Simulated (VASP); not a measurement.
# GW on HfS2: a test of the settings, part 3 of 3

Aim: test the GW correction to the gap of HfS2. The starting structure is a cell with measured lattice constants from the literature and the atomic positions of a computed structure of the Materials Project. Cell and atoms stay as given.

VASP 6.6.1.

Results so far: G0W0 (response cutoff 100 eV, 4×4×2 mesh) 2.27 eV; G0W0 (response cutoff 160 eV, 4×4×2 mesh) 2.36 eV; G0W0 (response cutoff 240 eV, 4×4×2 mesh) 2.41 eV; GW0 with iterated eigenvalues (response cutoff 160 eV, 4×4×2 mesh) 2.58 eV; G0W0 (response cutoff 100 eV, 5×5×3 mesh) 2.38 eV.

### Step 7. G0W0 (response cutoff 100 eV, 4×4×2 mesh, 8 empty bands)

Level of this step: G0W0 on LDA; plane waves and PAW (Hf_sv_GW, S_GW) (VASP).

It reads the orbitals and their derivatives (WAVECAR and WAVEDER) of a run with the empty bands, which follows a ground-state run; neither is shown.

INCAR

```
SYSTEM = HfS2
PREC = Accurate
ENCUT = 330
ISMEAR = 0
SIGMA = 0.01
LREAL = .FALSE.
GGA = CA
NBANDS = 20
ALGO = EVGW0
NELMGW = 1
ENCUTGW = 100
NOMEGA = 40
PRECFOCK = Fast
NBANDSGW = 20
LWAVE = .FALSE.
LCHARG = .FALSE.
```

POSCAR

```
HfS2
1.0
    3.6349998516      0.0000000000      0.0000000000
   -1.8174999258      3.1480022142      0.0000000000
    0.0000000000      0.0000000000      5.8370000000
Hf S
1 2
Direct
    0.0000000000      0.0000000000      0.0000000000
    0.3333333333      0.6666666667      0.2360479500
    0.6666666667      0.3333333333      0.7639520500
```

KPOINTS

```
Automatic mesh
0
Gamma
4 4 2
0 0 0
```

PAW data sets: Hf_sv_GW and S_GW (LDA family, release 64).

On the command line:

```console
> mpirun -np 4 vasp_std
```

The log of the run:

```text
[banner, memory and clock lines left out]
running    4 mpi-ranks, on    1 nodes
[...]
[... a notice as in an earlier step ...]

 LDA part: xc-table for (Slater(with rela. corr.)+CA(PZ))
 , standard interpolation
 found WAVECAR, reading the header
 POSCAR, INCAR and KPOINTS ok, starting setup
[...]
reading WAVECAR
 the WAVECAR file was read successfully
 initial charge from wavefunction
 available memory per node:    184.47 GB, setting MAXMEM to    188899

 The Fermi energy was updated, please check that it is located mid-gap
 values below the HOMO (VB) or above the LUMO (CB) will cause erroneous energies
 E-fermi :   4.9428

 calculate exact exchange contribution
 the WAVEDER file was read successfully
 [... a notice as in an earlier step ...]

energies w=
    0.000    0.000    1.115    0.000    2.223    0.000    3.319    0.000
    4.397    0.000    5.454    0.000    6.488    0.000    7.498    0.000
    8.486    0.000    9.455    0.000   10.406    0.000   11.344    0.000
[...]
total number of BLAS operations         12.31 Gflops
NQ=   4    0.2500    0.2500    0.0000,
|.........|.........|.........|.........|.........|.........|.........|.........
 performed         96000 updates of chi_q(r,r)
 total number of BLAS operations         17.95 Gflops
NQ=   5    0.0000    0.0000    0.5000,
|.........|.........|.........|.........|.........|.........|.........|.........
 performed        108000 updates of chi_q(r,r)
 total number of BLAS operations         19.97 Gflops
NQ=   6    0.2500   -0.0000    0.5000,
|.........|.........|.........|.........|.........|.........|.........|.........
 performed        139000 updates of chi_q(r,r)
 total number of BLAS operations         25.38 Gflops
NQ=   7    0.5000   -0.0000    0.5000,
|.........|.........|.........|.........|.........|.........|.........|.........
 performed        161000 updates of chi_q(r,r)
 total number of BLAS operations         29.48 Gflops
NQ=   8    0.2500    0.2500    0.5000,
|.........|.........|.........|.........|.........|.........|.........|.........
 performed        192000 updates of chi_q(r,r)
 total number of BLAS operations         35.98 Gflops
 resolving degeneracies of screened two electron integrals

 calculate QP shifts <psi_nk| G(iteration)W_0 |psi_nk>: iteration 1
 entering main loop
```

It took 12 s on 4 MPI ranks of AMD EPYC 7R43, shared host; peak memory 0.45 GiB; 41 s of CPU time.

From OUTCAR (step 7):

```text
 QP shifts <psi_nk| G(iteration)W_0 |psi_nk>: iteration 1
 for sc-GW calculations column KS-energies equals QP-energies in previous step
 and V_xc(KS)=  KS-energies - (<T + V_ion + V_H > + <T+V_H+V_ion>^1  + <V_x>^1)
 k-point   1 :       0.0000    0.0000    0.0000
  band No.  KS-energies  QP-energies   sigma(KS)   V_xc(KS)     V^pw_x(r,r')   Z            occupation Imag(sigma)
    ...
      9       1.3022       1.6535     -13.1180     -13.5758     -16.7407       0.7674       2.0000       0.6149
     10       4.3052       4.8959     -13.1019     -13.8502     -16.1758       0.7893       2.0000       0.3728
     11       4.3052       4.8959     -13.1019     -13.8502     -16.1758       0.7893       2.0000       0.3728
     12       4.4345       5.0286     -12.7455     -13.5056     -15.7596       0.7817       2.0000       0.3807
     13       6.1386       8.4011     -10.5064     -13.3718      -7.7966       0.7896       0.0000      -0.3056
     14       6.1386       8.4011     -10.5064     -13.3718      -7.7966       0.7896       0.0000      -0.3056
     15       7.0213       9.2192     -10.0866     -12.8938      -7.1161       0.7830       0.0000      -0.3919
     16       9.8614      12.1554      -7.4101     -10.1490      -4.9980       0.8375       0.0000      -0.3552
    ...

[... 1 part as in an earlier step ...]

[... 2 further parts left out ...]
[key lines of the parts left out:]
E-fermi :   4.9428
```

G0W0 (response cutoff 100 eV, 4×4×2 mesh, 8 empty bands): the quasiparticle gap on this mesh is 2.430 eV, +1.413 eV from the LDA gap on the same points, with 20 bands.

### Step 8. Comparison

| run | LDA gap on the mesh (eV) | GW gap (eV) | correction (eV) | bands |
| --- | --- | --- | --- | --- |
| G0W0 (response cutoff 100 eV, 4×4×2 mesh) | 1.016 | 2.269 | 1.252 | 152 |
| G0W0 (response cutoff 160 eV, 4×4×2 mesh) | 1.016 | 2.36 | 1.344 | 308 |
| G0W0 (response cutoff 240 eV, 4×4×2 mesh) | 1.016 | 2.409 | 1.392 | 564 |
| GW0 with iterated eigenvalues (response cutoff 160 eV, 4×4×2 mesh) | 1.016 | 2.582 | 1.565 | 308 |
| G0W0 (response cutoff 100 eV, 5×5×3 mesh) | 1.113 | 2.382 | 1.268 | 152 |
| G0W0 (response cutoff 100 eV, 4×4×2 mesh, 8 empty bands) | 1.016 | 2.43 | 1.413 | 20 |

### Step 9. What came out

```yaml
gap_g0w0_response_cutoff_100_ev_4x4x2_mesh: 2.269 eV
gap_g0w0_response_cutoff_160_ev_4x4x2_mesh: 2.360 eV
gap_g0w0_response_cutoff_240_ev_4x4x2_mesh: 2.409 eV
gap_gw0_with_iterated_eigenvalues_response_cutoff_160_ev_4x4x2_mesh: 2.582 eV
gap_g0w0_response_cutoff_100_ev_5x5x3_mesh: 2.382 eV
gap_g0w0_response_cutoff_100_ev_4x4x2_mesh_8_empty_bands: 2.430 eV
```

What this shows: The correction to the LDA gap of HfS2 is +1.252 eV at a response cutoff of 100 eV, +1.344 eV at a response cutoff of 160 eV, +1.392 eV at a response cutoff of 240 eV. The number of bands rises with the cutoff. On a 5×5×3 mesh in place of 4×4×2 the correction is +1.268 eV against +1.252 eV. The LDA gap lies between other k-points on the two meshes (0.0000 0.0000 0.0000 to 0.0000 0.4000 0.3333 against 0.0000 0.0000 0.0000 to 0.5000 -0.0000 0.5000), so the two corrections belong to different transitions. Iterating the eigenvalues in G raises the gap by +0.222 eV. With 8 empty bands alone, a slip made on purpose, the correction is +1.413 eV against +1.252 eV. Errors of the two band edges can cancel in a gap, so a value close to the better runs would prove nothing. VASP warns in its log that the frequency grid doesn't suit these quasiparticle energies and asks for more k-points, so these gaps are no firm results. Spin-orbit coupling is left out, which with elements this heavy can change the gap by tenths of an eV or more. From a response cutoff of 160 to 240 eV the correction still moves by +0.048 eV, so cutoff and bands aren't shown to be converged. The LDA gap along the bands, from another run on this structure, is 1.017 eV. On the 4×4×2 mesh it is 1.016 eV, so this mesh comes close to the edges. On the 5×5×3 mesh it is 1.113 eV, so this mesh misses the band edges. Further runs on this material are not shown.

### Going back to the frequency grid

The main run discussed here is from an earlier part, so its input isn't shown above.

The log of the run of evGW0 on LDA for HfS2 with 308 bands and a gap of 2.582 eV flags a fault:

```text
 -----------------------------------------------------------------------------
|                                                                             |
|           W    W    AA    RRRRR   N    N  II  N    N   GGGG   !!!           |
|           W    W   A  A   R    R  NN   N  II  NN   N  G    G  !!!           |
|           W    W  A    A  R    R  N N  N  II  N N  N  G       !!!           |
|           W WW W  AAAAAA  RRRRR   N  N N  II  N  N N  G  GGG   !            |
|           WW  WW  A    A  R   R   N   NN  II  N   NN  G    G                |
|           W    W  A    A  R    R  N    N  II  N    N   GGGG   !!!           |
|                                                                             |
|     Automatic setting of frequency mesh for GW failed. Frequency mesh       |
|     properly not suitable for determining QP energies. Consider             |
|     increasing number of kpoints.                                           |
|                                                                             |
 -----------------------------------------------------------------------------
```

The input set NOMEGA = 40 and nothing else about the grid, which reaches 349 eV with a spacing of 0.95 eV near 10 eV. Its first step, 1.11 eV, is too large beside a starting gap of 1.02 eV. The warning suggests more k points, but the grid itself can be refined on the same mesh. A coarse grid also brings a wide broadening, because the default CSHIFT goes as OMEGAMAX/NOMEGA, and that shifts the quasiparticle levels.

The cure is more frequencies, with the end of the grid's dense part (OMEGAMAX) set by hand. CSHIFT is fixed as well, or the broadening would change with every grid. After a fresh ground state and empty bands, the GW step runs with these changes:

```diff
-NOMEGA = 40
+NOMEGA = 384
+MAXMEM = 1400
+OMEGAMAX = 30
+CSHIFT = 0.2
```

MAXMEM only caps each rank's memory. Started by `mpirun -np 7 vasp_std`, it gives these band edges in OUTCAR:

```text
 k-point   1 :       0.0000    0.0000    0.0000
  band No. old QP-enery  QP-energies   sigma(KS)   T+V_ion+V_H  V^pw_x(r,r')   Z            occupation Imag(sigma)
    ...
     12       3.8283       3.8244     -14.1171      17.9401     -15.7596       0.7405       2.0000       0.0376
    ...
 k-point   7 :       0.5000    0.0000    0.5000
  band No. old QP-enery  QP-energies   sigma(KS)   T+V_ion+V_H  V^pw_x(r,r')   Z            occupation Imag(sigma)
    ...
     13       6.0584       6.0596     -11.8387      17.8988      -7.6374       0.7576       0.0000      -0.0474
```

The series that tests it:

| run | NOMEGA | OMEGAMAX (eV) | CSHIFT (eV) | spacing near 10 eV (eV) | grid warning | gap (eV) | wall time |
| --- | --- | --- | --- | --- | --- | --- | --- |
| first run | 40 | default | default | 0.95 | yes | 2.582 | 6.3 min |
| the same again | 40 | default | default | 0.95 | yes | 2.582 | 4 min |
| test | 192 | 30 | 0.4 | 0.31 | no | 2.266 | 5.9 min |
| test | 192 | 30 | 0.2 | 0.31 | no | 2.235 | 5.9 min |
| rerun | 384 | 30 | 0.2 | 0.15 | no | 2.235 | 9.3 min |
| test | 384 | 30 | 0.1 | 0.15 | no | 2.222 | 9.6 min |

Doubling the grid from 192 to 384 points moves the gap by under 1 meV, and the warning is gone. Halving the broadening from 0.4 to 0.2 eV moves it by 31 meV, and halving it again by 13 meV. That leaves about 0.03 eV of doubt from the frequency integration. The first run was on 4 MPI ranks of AMD EPYC 7R43 (Zen 3), shared host. The new runs used another build of VASP 6.6.1, on 7 MPI ranks of AMD EPYC (Zen 4) in a virtual machine, shared host.

Each of these GW runs was repeated in this way:

| run | first gap (eV) | rerun (eV) | change (eV) | direct gap (eV) | NOMEGA | last doubling (eV) | wall time, on various hosts |
| --- | --- | --- | --- | --- | --- | --- | --- |
| G0W0 on LDA, 20 bands, ENCUTGW 100 eV, 4×4×2 mesh (step 7) | 2.430 | 2.078 | -0.352 | 3.372 → 2.981 | 40 → 768 | -0.001 | 12 s (4 ranks) → 76 s (4 ranks) |
| G0W0 on LDA, 152 bands, ENCUTGW 100 eV, 4×4×2 mesh | 2.269 | 1.949 | -0.320 | 3.166 → 2.811 | 40 → 384 | -0.002 | 41 s (4 ranks) → 30 s (8 ranks) |
| G0W0 on LDA, 308 bands, ENCUTGW 160 eV, 4×4×2 mesh | 2.360 | 2.040 | -0.320 | 3.251 → 2.896 | 40 → 384 | -0.002 | 95 s (4 ranks) → 3.6 min (7 ranks) |
| evGW0 on LDA, 308 bands, ENCUTGW 160 eV, 4×4×2 mesh | 2.582 | 2.235 | -0.347 | 3.499 → 3.132 | 40 → 384 | 0.000 | 6.3 min (4 ranks) → 9.3 min (7 ranks) |
| G0W0 on LDA, 564 bands, ENCUTGW 240 eV, 4×4×2 mesh | 2.409 | 2.083 | -0.326 | 3.294 → 2.933 | 40 → 384 | -0.001 | 5.7 min (4 ranks) → 6.1 min (12 ranks) |
| G0W0 on LDA, 152 bands, ENCUTGW 100 eV, 5×5×3 mesh | 2.382 | 2.078 | -0.303 | 3.110 → 2.786 | 40 → 384 | +0.001 | 2.2 min (4 ranks) → 99 s (8 ranks) |

The coarse grids put every gap too high, by 0.30 to 0.35 eV. The reruns' values replace them. The error isn't the same in every run: differences between these gaps change by up to 0.05 eV, so comparisons between the runs should be read from the reruns too. Any other number above that rests on the quasiparticle levels is still that of the coarse grid. The reruns keep the bands, response cutoff and k mesh of the first, so they say nothing about convergence in those.

[Lines on the potential files, build, host, timing and source positions are cut from VASP's logs without a mark.]

[Logs are printed without paths, hosts, clocks, repeated set-up lines and the standing remarks that a program may print on its own settings, such as how far it seeks lower states.]

[Hosts, paths, dates, database ids (printed as entryN), source tags and the programs' standing remarks are cut or masked in the printed files.]
